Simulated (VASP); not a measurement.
# SiH4 on the (0 0 1) face of PtSe2, part 6 of 6

Wanted: the adsorption energy and geometry of SiH4 on the (0 0 1) face of PtSe2. The molecule starts over a top site, tilted. The start is a cell from a database of measured crystal structures.

VASP 6.6.1, plane waves and PAW; the level of theory is named at each step.

So far. Step 7 (Potential and states with the molecule): The vacuum level lies 5.58 eV above the highest filled level at the upper face; both faces agree, as the slab has next to no dipole.

The database entry behind the starting cell has ideal inner coordinates that were not refined, so it need not match the best structure at ambient conditions.

## Step 9: Slab, other settings: NBANDS = 49

This step: RPBE; plane waves and PAW (Se, Pt, H, Si) (VASP 6.6.1).

The run is repeated with some settings moved, to see what they change.

File INCAR:

```
SYSTEM = SiH4Pt4Se8
PREC = Normal
ENCUT = 300
EDIFF = 1E-06
NELM = 120
ISMEAR = 0
SIGMA = 0.05
LREAL = Auto
ALGO = Fast
GGA = RP
NBANDS = 49
LASPH = .TRUE.
LORBIT = 11
LWAVE = .FALSE.
LCHARG = .FALSE.
NCORE = 4
IDIPOL = 3
LDIPOL = .TRUE.
DIPOL = 0.5 0.5 0.482
LVHAR = .TRUE.
LVACPOTAV = .TRUE.
```

File POSCAR:

```
SiH4Pt4Se8
1.0
    7.4480012092      0.0000000000      0.0000000000
   -3.7240006046      6.4501582546      0.0000000000
    0.0000000000      0.0000000000     22.8732000000
Se Pt H Si
8 4 4 1
Selective dynamics
Direct
    0.3333333300      0.1666666700      0.3471311400  F F F
    0.3333333300      0.6666666700      0.3471311400  F F F
    0.8333333300      0.1666666700      0.3471311400  F F F
    0.8333333300      0.6666666700      0.3471311400  F F F
    0.1665914234      0.3333037361      0.4640662260  T T T
    0.1665103758      0.8332977087      0.4640364879  T T T
    0.6667022461      0.3333738943      0.4640817390  T T T
    0.6667656661      0.8333695934      0.4636942644  T T T
    0.9999448621      0.0000150769      0.4054736702  T T T
    0.9999528051      0.4999416577      0.4055989228  T T T
    0.4999968643      0.0000682617      0.4055663060  T T T
    0.5000262779      0.5000349911      0.4055711743  T T T
    0.6101269846      0.8504321883      0.6200697788  T T T
    0.6556395566      0.8404819701      0.7257544299  T T T
    0.6972804894      0.6012990601      0.6615831871  T T T
    0.9552563403      0.9699809745      0.6606426355  T T T
    0.7293242512      0.8156718635      0.6670445969  T T T
```

File KPOINTS:

```
Automatic mesh
0
Gamma
3 3 1
0 0 0
```

Potentials, in the order of the species: Se, Pt, H and Si (PBE family, release 64).

Launch:

```sh
$ mpirun -np 4 vasp_std
```

Log:

```text
[... set-up lines as in an earlier step ...]
 entering main loop
       N       E                     dE             d eps       ncg     rms          rms(c)
DAV:   1     0.665951779866E+03    0.66595E+03   -0.24768E+04   506   0.947E+02
DAV:   2     0.578545630773E+02   -0.60810E+03   -0.60459E+03   708   0.222E+02
DAV:   3    -0.669187710297E+02   -0.12477E+03   -0.12368E+03   580   0.988E+01
DAV:   4    -0.753959928573E+02   -0.84772E+01   -0.84163E+01   659   0.243E+01
DAV:   5    -0.759114737604E+02   -0.51548E+00   -0.51504E+00   675   0.498E+00    0.251E+01
RMM:   6    -0.720195655137E+02    0.38919E+01   -0.40080E+01   519   0.203E+01    0.131E+01
RMM:   7    -0.715048314676E+02    0.51473E+00   -0.38955E+00   509   0.725E+00    0.555E+00
RMM:   8    -0.714798953452E+02    0.24936E-01   -0.19201E+00   586   0.356E+00    0.135E+00
RMM:   9    -0.714888853792E+02   -0.89900E-02   -0.63821E-01   582   0.253E+00    0.577E-01
RMM:  10    -0.714904420787E+02   -0.15567E-02   -0.12240E-01   614   0.104E+00    0.338E-01
RMM:  11    -0.714917366016E+02   -0.12945E-02   -0.38937E-02   663   0.504E-01    0.147E-01
RMM:  12    -0.714924696793E+02   -0.73308E-03   -0.93370E-03   722   0.231E-01    0.660E-02
RMM:  13    -0.714928580775E+02   -0.38840E-03   -0.19125E-03   693   0.106E-01    0.584E-02
RMM:  14    -0.714931023551E+02   -0.24428E-03   -0.47440E-04   730   0.470E-02    0.387E-02
RMM:  15    -0.714933363961E+02   -0.23404E-03   -0.18673E-04   629   0.325E-02    0.211E-02
RMM:  16    -0.714936415884E+02   -0.30519E-03   -0.77348E-05   566   0.264E-02    0.752E-03
RMM:  17    -0.714937779163E+02   -0.13633E-03   -0.32603E-05   578   0.126E-02    0.569E-03
RMM:  18    -0.714939272796E+02   -0.14936E-03   -0.19853E-05   499   0.109E-02    0.549E-03
RMM:  19    -0.714940036021E+02   -0.76322E-04   -0.86253E-06   346   0.650E-03    0.516E-03
RMM:  20    -0.714940610174E+02   -0.57415E-04   -0.56097E-06   312   0.562E-03    0.196E-03
RMM:  21    -0.714940776716E+02   -0.16654E-04   -0.10611E-06   242   0.308E-03    0.820E-04
RMM:  22    -0.714941083611E+02   -0.30690E-04   -0.25807E-06   283   0.400E-03    0.126E-03
RMM:  23    -0.714941139703E+02   -0.56091E-05   -0.50683E-07   207   0.211E-03    0.900E-04
RMM:  24    -0.714941189230E+02   -0.49528E-05   -0.50899E-07   216   0.197E-03    0.393E-04
RMM:  25    -0.714941196291E+02   -0.70608E-06   -0.22919E-07   144   0.151E-03
 [... a notice as in an earlier step ...]

   1 F= -.71494120E+02 E0= -.71494120E+02  d E =-.220340E-14
```

Elapsed: 17 s, on 4 MPI ranks of Intel Xeon 6975P-C (Granite Rapids), shared host; peak memory 0.71 GiB.

From OUTCAR (step 9):

```text
   k-points           NKPTS =      5   k-points in BZ     NKDIM =      5   number of bands    NBANDS=     49

   NELECT =      96.0000    total number of electrons

 dipolmoment           0.000000      0.000000     -0.000046 electrons x Angstroem

 E-fermi :  -2.6093

 k-point     1 :       0.0000    0.0000    0.0000
  band No.  band energies     occupation
    ...
     44      -4.3148      2.00000
     45      -4.1806      2.00000
     46      -3.5114      2.00000
     47      -2.8772      2.00000
     48      -2.8769      2.00000
     49      -0.5015      0.00000

  Total        3.1556551      3.1750789     -0.7266510      0.0029559      0.0011054     -0.0038261
  in kB        4.6011149      4.6294358     -1.0594962      0.0043099      0.0016117     -0.0055786
  external PRESSURE =       2.7236848 kB  Pullay stress =       0.0000000 kB

 POSITION                                       TOTAL-FORCE (eV/Angst)
 -----------------------------------------------------------------------------------
      1.86200      1.07503      7.94000         0.004851      0.005146     -0.010837
     -0.00000      4.30011      7.94000        -0.005029     -0.001270     -0.003247
      5.58600      1.07503      7.94000        -0.008063      0.008245     -0.011048
      3.72400      4.30011      7.94000         0.004047     -0.009084     -0.010991
     -0.00045      2.14986     10.61468         0.004453     -0.003630     -0.000904
     -1.86303      5.37490     10.61400         0.000901      0.004948      0.002829
      3.72411      2.15031     10.61503        -0.002830     -0.000690      0.002231
      1.86260      5.37537     10.60617         0.000166      0.001404      0.038858
      7.44753      0.00010      9.27448         0.012924      0.004450      0.003748
      5.58587      3.22470      9.27735        -0.000289      0.005438     -0.021251
      3.72372      0.00044      9.27660        -0.006200     -0.002247     -0.018395
      1.86207      3.22530      9.27671        -0.001438     -0.011811     -0.030486
      1.37722      5.48542     14.18298         0.014701     -0.002288      0.048732
      1.75325      5.42124     16.60033         0.008522     -0.001597     -0.013697
      2.95411      3.87847     15.13252        -0.013091      0.014815      0.006800
      3.50254      6.25653     15.11101        -0.016328     -0.003969      0.004592
      2.39445      5.26121     15.25744         0.002703     -0.007860      0.013067
 -----------------------------------------------------------------------------------
    total drift:                               -0.004951     -0.002411     -0.075218

  FREE ENERGIE OF THE ION-ELECTRON SYSTEM (eV)
  ---------------------------------------------------
  free  energy   TOTEN  =       -71.4941196291 eV

  energy  without entropy=      -71.4941196291  energy(sigma->0) =      -71.49411963

 vacuum level on the upper side and lower side of the slab         2.703         2.702

[... 8 parts as in an earlier step ...]

[... 7 further parts left out ...]
```

This step gave:

```yaml
electronic_cycles: 25
fermi_energy: -2.609 eV
dipole_moment: 0, 0, -4.60e-5 e·Å
vacuum_levels: 2.703, 2.702 eV
gap_on_the_k_mesh: 1.690 eV
least_direct_gap_on_the_k_mesh: 1.756 eV
```

Settings moved on purpose: NBANDS = 49.

The two runs compared:

```tsv
quantity	this run	the run it repeats	difference
energy at zero smearing (eV)	-71.494	-71.494	3.4e-7
free energy (TOTEN) (eV)	-71.494	-71.494	3.4e-7
Fermi energy (eV)	-2.6093	-2.6455	0.0362
gap on the k-mesh (eV)	1.6903	1.6273	0.0630
electronic cycles	25	28	-3
```

One result that differs is the gap on the k-mesh, 1.69 eV against 1.63 eV.

The energy stays within 0.1 meV an atom.

## Step 10: What came out

- adsorption energy: -0.00343 eV
- shortest molecule-surface distance: 3.61 Å
- nearest pair: H-Se
- highest filled level below the vacuum, with the molecule: 5.58 eV
- change of that level's depth: 6.0e-4 eV

**Reading.** SiH4 binds by 0.00 eV, with H-Se at 3.61 Å as the closest contact, and the energy to take an electron out through the upper face rises by 0.00 eV. At the end the adsorbate's closest contact with the slab is H-Se at 3.61 Å, nearly straight above the slab's atom, and its lowest atom lies 3.57 Å above the highest atom of the slab. The most stretched bond, H-Si, goes from 1.50 Å in the free molecule to 1.50 Å, so the molecule stays whole. The closest contact is 2.39 times the sum of the covalent radii, too long for a chemical bond. All runs with the molecule are without spin. The energy includes any attraction or repulsion between the molecule and its images. The functional lacks long-range dispersion, so weak binding is likely underestimated. The energy holds no zero-point or thermal part and belongs to this coverage, this thin slab and the geometry reached, which no test shows to be a minimum. Semilocal band edges put the ionisation potential too low and the gap too small. Spin-orbit coupling is left out, which matters for the heavy elements here. The cell in the plane was kept as given and was not relaxed here. The slab has a gap, so the level below the vacuum is counted from the highest filled level. The slab is a single thin layer, with no crystal below it.

## Correction: a gap read from the top band

The single point of SiH4Pt4Se8 at RPBE has 49 bands, of which 48 are filled. An iterative solver converges its highest bands last, and empty bands don't enter the energy that EDIFF tests. So the one empty band, which sets the gap, can still lie too high when the run ends.

Below, "first run" is the single point of SiH4Pt4Se8 at RPBE. The reruns have more bands. Changes from the first run's INCAR to the rerun's:

```diff
-NBANDS = 49
+NBANDS = 80
```

Started by `mpirun -np 4 vasp_std`, the last run ends with:

```text
RMM:  24    -0.714941178028E+02   -0.55804E-05   -0.14685E-07   570   0.664E-04    0.365E-03
RMM:  25    -0.714941194264E+02   -0.16236E-05   -0.54317E-08   573   0.577E-04    0.316E-03
RMM:  26    -0.714941201097E+02   -0.68328E-06   -0.43870E-08   586   0.599E-04
```

The runs side by side:

| run | bands | gap (eV) | direct gap (eV) | wall time |
| --- | --- | --- | --- | --- |
| first run | 49 | 1.690 | 1.756 | 17 s on 4 ranks |
| the same again | 49 | 1.690 | 1.756 | 50 s on 4 ranks |
| test | 64 | 1.627 | 1.693 | 42 s on 4 ranks |
| rerun | 80 | 1.627 | 1.693 | 77 s on 4 ranks |

The last two rows agree within 0.001 eV, so the tabulated values have converged to about that. The first run was on 4 MPI ranks of Intel Xeon 6975P-C (Granite Rapids), shared host. The later ones used another build of VASP 6.6.1, on AMD EPYC (Zen 4 and Zen 5) in virtual machines on shared hosts, so their times compare only roughly.

The gap goes from 1.690 to 1.627 eV (-3.7 %) and the direct gap goes from 1.756 to 1.693 eV (-3.6 %). The new values replace the first ones.

[Lines on the potential files, build, host, timing and source positions are cut from VASP's logs without a mark.]

[Logs are printed without paths, hosts, clocks, repeated set-up lines and the standing remarks that a program may print on its own settings, such as how far it seeks lower states.]

[Hosts, paths, dates, database ids (printed as entryN), source tags and the programs' standing remarks are cut or masked in the printed files.]

[Runs that stopped without an error message from VASP are left out.]

[In band tables of VASP the shares of atoms and orbitals are scaled to a sum of 1 inside the atoms' spheres.]
